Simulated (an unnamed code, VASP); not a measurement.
# AlN: VASP beside the unnamed code, part 2 of 2

Aim: how closely do two programs agree when they are given the same cell, functional and k mesh?

VASP 6.6.1 and the unnamed code.

So far: Starting point; VASP: G0W0 gap, PBE.

## 3. The unnamed code: G0W0 gap, PBE

Level of this step: the unnamed code beside VASP: G0W0 on Kohn-Sham DFT, plane waves, PBE, G0W0 (unnamed code).

The unnamed code runs on its default PAW (the set named soft_2) files.

The same cell, functional and mesh now go to the unnamed code, which takes its cutoff from its data sets.

Contents of input.yaml:

```yaml
crystal:
  lattice:
    - [0.0, 2.1839935596, 2.1839935596]
    - [2.1839935596, 0.0, 2.1839935596]
    - [2.1839935596, 2.1839935596, 0.0]
  atoms:
    - { symbol: Al, position: [0.0, 0.0, 0.0] }
    - { symbol: "N", position: [0.75, 0.75, 0.75] }
hamiltonian:
  xc: pbe
  pseudopotentials: { kind: paw }
kpoints:
  mp_grid: { grid: [4, 4, 4] }
scf:
  occupations: { method: fixed }
gw:
  n_empty_bands: 44
  ecut_chi: 100.0
  qp_bands: [v2, c2]
  qp_kpoints: band_edges
  screening: { model: contour_deformation }
```

Run with:

```
$ dft run input.yaml --threads 4 --pin off --max-ram 9216MiB --backend cpu --events-out ev --progress --plain --runs-dir out
```

Numbers of over 12 decimals in the logs are rounded to 6 here.

The program printed:

```text
Engine: dft, aarch64-unknown-linux-gnu
Pseudopotentials: kind: paw
Pseudopotential: Al, paw, valence charge 3, recommended cutoff 420 eV (normal), Al.paw
Pseudopotential: N, paw, valence charge 5, recommended cutoff 420 eV (normal), N.paw
Functional definition: PBE
  parameter kappa = 0.804
  parameter beta = 0.066725
  exchange = pbe_x(kappa = kappa, mu = beta*pi^2/3)
  correlation = pbe_c(beta = beta)
Crystal: 2 atoms, lattice volume = 20.835 Å³
Basis set: ecut = 420 eV, 411 PW (Γ)
Bands: 8, of which v1, the nominal top of the filled ones, is band 4 counted from 1 (3 counted from 0)
Symmetry: 24 space group operations
Space group: F-43m (ITA 216), of the structure as read, at distance tolerance 2.8e-5 Å
k-points: 8 of 64 (time reversal used)
Non-local potential: Al, projectors of the file, l = 0: 2, l = 1: 2, l = 2: 1
Non-local potential: N, projectors of the file, l = 0: 2, l = 1: 2, l = 2: 1
PAW form: soft (Blöchl's): semilocal exchange-correlation on the pseudo side does not see the compensation charge
PAW one-centre angular grid: Al, 110 points (default); XC on 64 Gauss nodes
PAW one-centre angular grid: N, 110 points (default); XC on 64 Gauss nodes
Initial density: superposition of atomic densities (neutral atoms: chi_scale 0, normalization atom), corrected by the library's trained network
Initial wavefunctions: pseudopotential atomic-orbital guess
Functional: x = pbe(κ = 0.804, μ = 0.219515), c = pbe(β = 0.066725)
SCF iter   1: F=—  HF=-924.167215 eV  |F-HF|=—  |Δ(HF+E_count)|=         —  Δρ=2.04e-3  dr2=8.73e-4  ethr=1.77e-3  ⟨swp⟩=4.8  Hψ=427  notcnv=0  defer=3
preconditioner: auto → none  [insulator: Δε(μ)=3.327 eV  Ē_g=15.398 eV  n_scr=0 (ndim 8)  ℏωp=23.0 eV  f_vac=0.000  ε∞_Penn≈3.2]
SCF iter   2: F=—  HF=-924.167134 eV  |F-HF|=—  |Δ(HF+E_count)|=   8.05e-5  Δρ=9.71e-4  dr2=1.27e-4  ethr=1.09e-5  ⟨swp⟩=2.8  Hψ=175  notcnv=0  defer=14
SCF iter   3: F=—  HF=-924.167119 eV  |F-HF|=—  |Δ(HF+E_count)|=   1.52e-5  Δρ=3.01e-4  dr2=5.99e-6  ethr=1.59e-6  ⟨swp⟩=2.5  Hψ=97  notcnv=0  defer=6
iter 4 did not close the SCF: its close was put off for the readings that it lacked (scf_convergence_deferred on its scf_iter line)
SCF iter   4: F=-924.167139 eV  HF=-924.167139 eV  |F-HF|=1.93e-9  |Δ(HF+E_count)|=   1.93e-5  Δρ=1.88e-5  dr2=2.22e-8  ethr=7.48e-8  ⟨swp⟩=2.5  Hψ=96  notcnv=0
iter 5 did not close the SCF: its close was put off for the readings that it lacked (scf_convergence_deferred on its scf_iter line)
SCF iter   5: F=-924.167139 eV  HF=-924.167139 eV  |F-HF|=1.97e-9  |Δ(HF+E_count)|=   3.85e-9  Δρ=7.57e-6  dr2=3.21e-9  ethr=2.78e-10  ⟨swp⟩=1.4  Hψ=74  notcnv=0
SCF iter   6: F=-924.167139 eV  HF=-924.167139 eV  |F-HF|=1.59e-12  |Δ(HF+E_count)|=   2.31e-9  Δρ=3.53e-7  dr2=9.11e-12  ethr=4.02e-11  ⟨swp⟩=2.6  Hψ=312  notcnv=0
SCF 1 converged in 6 iterations: F = -924.167139 eV  dr2 = 9.11e-12
  greatest PAW one-centre occupation: 0.787 electrons in one spin orbital (limit 2), on the N atom at site 1 (counted from 0), in its partial waves of l = 0
NSCF: frozen V_eff on 8 k-points
G₀W₀ screening: q 1/8
G₀W₀ screening: q 2/8 (q-point 5)
G₀W₀ screening: q 3/8 (q-point 6)
G₀W₀ screening: q 4/8 (q-point 2)
G₀W₀ screening: q 5/8 (q-point 4)
G₀W₀ screening: q 6/8 (q-point 8)
G₀W₀ screening: q 7/8 (q-point 3)
G₀W₀ screening: q 8/8 (q-point 7)
G₀W₀ self-energy: k 1/6
G₀W₀ self-energy: k 2/6
G₀W₀ self-energy: k 3/6
G₀W₀ self-energy: k 4/6
G₀W₀ self-energy: k 5/6
G₀W₀ self-energy: k 6/6
NSCF: frozen V_eff on 1 k-points
SCF converged after 6 iterations
Free energy (F): -924.167139 eV
Harris-Foulkes:  -924.167139 eV  (|F-HF|=1.59e-12)
Internal energy: -924.167139 eV  (E = F + TS)
E sigma→0 (E₀):  -924.167139 eV
Fermi energy:    7.001736 eV
--- Per-component energies (eV) ---
  E_band       = 15.624505
  E_kinetic    = 159.707019
  E_local      = -223.073902  (includes V_loc(G=0)·N_el)
  E_nonlocal   = 55.471449
  E_hartree    = 77.417991
  E_xc         = -101.864378
  E_vxc        = -107.994901  (∫ρ·V_xc dr)
  E_paw        = -595.221860  (= ΣΔE_a)
  E_vpaw       = -23.321225  (= ΣTr[D̂ρ^β])
  E_aug_tail   = 0.000098  (compensation charges beyond the density's cutoff)
  E_ewald      = -296.603555
  E_smearing   = -0.000000  (= −TS)
  E_closure    = 0.000000  (closes the sum)
  Σ components = -924.167139   (vs F -924.167139, Δ=0.00e0)
--- Band table (eV; the first three rows and the last of 8) ---
  k-point 0: bands = ["-7.9734", "7.0017", "7.0017", "7.0017", "11.1758", "19.5569", "19.5569", "19.5569"]
  k-point 1: bands = ["-7.1226", "3.7377", "6.7472", "6.7472", "13.4440", "17.9663", "19.3074", "19.3074"]
  k-point 2: bands = ["-5.9240", "1.1429", "6.5228", "6.5228", "14.3655", "16.8536", "18.1229", "18.1229"]
  k-point 7: bands = ["-5.2322", "3.2187", "3.5628", "4.3061", "13.0296", "18.4044", "18.9579", "19.1677"]
--- G₀W₀: contour deformation, 6 samples at zero and on the imaginary axis and 2 off it, 64 q-points, 44 empty bands' worth ---
  eigenvalues of the whole cell's RPA ε∞ on this k-mesh (on a slab, of 1 + 4πα/V) = 4.9772, 4.9772, 4.9772; static W/v taken at q = 0 is 0.200918
  bands read: the sum over 48 bands ends inside a degenerate multiplet in 1 slot, whose members it reads at an even weight; the widest, k=0: bands 48 to 50 (counted from 1) at 1/3 each
  gw.qp_kpoints: band_edges: 6 of 8 stored k-points solved, in 1 pass; an edge of the gap read off the rows below is read off those points alone
    valence top: of the k-points left out ik 3 came nearest to being solved in a further pass, in band 3 (counted from 1, as in the quasiparticle table): it holds the edge there only if its correction is more favourable than any solved in that band by at least 0.977 eV; those differ by 0.293 eV
    conduction bottom: of the k-points left out ik 3 came nearest to being solved in a further pass, in band 5 (counted from 1, as in the quasiparticle table): it holds the edge there only if its correction is more favourable than any solved in that band by at least 2.653 eV; those differ by 0.513 eV
    ik  band        ε_KS         Σx   Σc(E_QP)       V_xc       Z   E_QP_lin       E_QP  E_QP is
     0     3      7.0017   -21.8575     3.5202   -17.6764  0.7783     6.3362     6.3408  root
     0     4      7.0017   -21.8575     3.5202   -17.6764  0.7783     6.3362     6.3408  root
     0     5     11.1758    -9.6004    -4.0124   -14.4547  0.8099    12.0237    12.0177  root
     0     6     19.5569    -6.4920    -5.2205   -12.7725  0.8015    20.6252    20.6168  root
     1     3      6.7472   -21.8268     3.5654   -17.5688  0.7772     6.0494     6.0546  root
     1     4      6.7472   -21.8268     3.5654   -17.5688  0.7772     6.0494     6.0546  root
     1     5     13.4440    -9.3937    -4.3514   -14.7247  0.8010    14.4332    14.4235  root
     1     6     17.9663    -7.2171    -5.2527   -13.5090  0.7818    19.0238    19.0054  root
     2     3      6.5228   -21.8487     3.6254   -17.5025  0.7760     5.7964     5.8021  root
     2     4      6.5228   -21.8487     3.6254   -17.5025  0.7760     5.7964     5.8021  root
     2     5     14.3655    -7.8201    -4.5409   -13.2573  0.8150    15.2697    15.2619  root
     2     6     16.8536    -7.5383    -5.4815   -14.0547  0.7572    17.9115    17.8885  root
     4     3      4.6717   -20.6714     3.8379   -15.9009  0.7668     3.7266     3.7391  root
     4     4      5.8097   -21.4646     3.7323   -16.9098  0.7730     4.9790     4.9871  root
     4     5     12.8729    -6.4086    -4.3104   -11.4000  0.8127    13.5585    13.5540  root
     4     6     16.9670    -7.4931    -4.8692   -13.3926  0.7993    18.0110    17.9973  root
     5     3      4.5245   -20.6484     3.8994   -15.7951  0.7650     3.5570     3.5706  root
     5     4      6.4804   -21.7659     3.6046   -17.4361  0.7762     5.7495     5.7553  root
     5     5     14.8018    -7.0517    -4.7257   -12.6516  0.7919    15.6860    15.6761  root
     5     6     16.2328    -7.6377    -4.8753   -13.4941  0.8025    17.2265    17.2139  root
     6     3      5.2287   -21.2983     3.8598   -16.5410  0.7693     4.3207     4.3312  root
     6     4      5.2287   -21.2983     3.8598   -16.5410  0.7693     4.3207     4.3312  root
     6     5     10.3016    -5.7346    -3.9426   -10.1434  0.8256    10.7695    10.7678  root
     6     6     15.5997    -5.9978    -4.5078   -11.2912  0.8273    16.3909    16.3852  root
```

It took 0.83 s on 4 threads of Arm Neoverse V2, shared host; peak memory 0.26 GiB.

## 4. Side by side

Known differences besides the potentials themselves: the two programs' PAW sets differ in cores and partial waves; the cutoff is 420 eV in the unnamed code and 450 eV in VASP; VASP leaves aspherical gradient terms in its spheres out (LASPH is not set), the unnamed code keeps them; the unnamed code integrates over frequency by contour deformation, VASP on a grid of NOMEGA points. Total energies have different zeros and are not compared.

Compared:

| quantity | unnamed code | VASP | difference |
| --- | --- | --- | --- |
| G0W0 gap on the mesh (eV) | 4.43 | 4.39 | +0.04 |
| PBE gap under it (eV) | 3.30 | 3.29 | +0.01 |

## 5. Results

```json
{
 "difference in G0W0 gap on the mesh (G0W0 gap, PBE)": "0.039 eV"
}
```

**Reading.** The difference in G0W0 gap on the mesh is 0.039 eV (G0W0 gap, PBE), within the 0.15 eV picked in this series as the mark of a large difference. How closely two codes agree says nothing of how well the functional describes the real material.

[Lines on the potential files, build, host, timing and source positions are cut from VASP's logs without a mark.]

[Logs are printed without paths, hosts, clocks, repeated set-up lines and the standing remarks that a program may print on its own settings, such as how far it seeks lower states.]

[Hosts, paths, dates, database ids (printed as entryN), source tags and the programs' standing remarks are cut or masked in the printed files.]
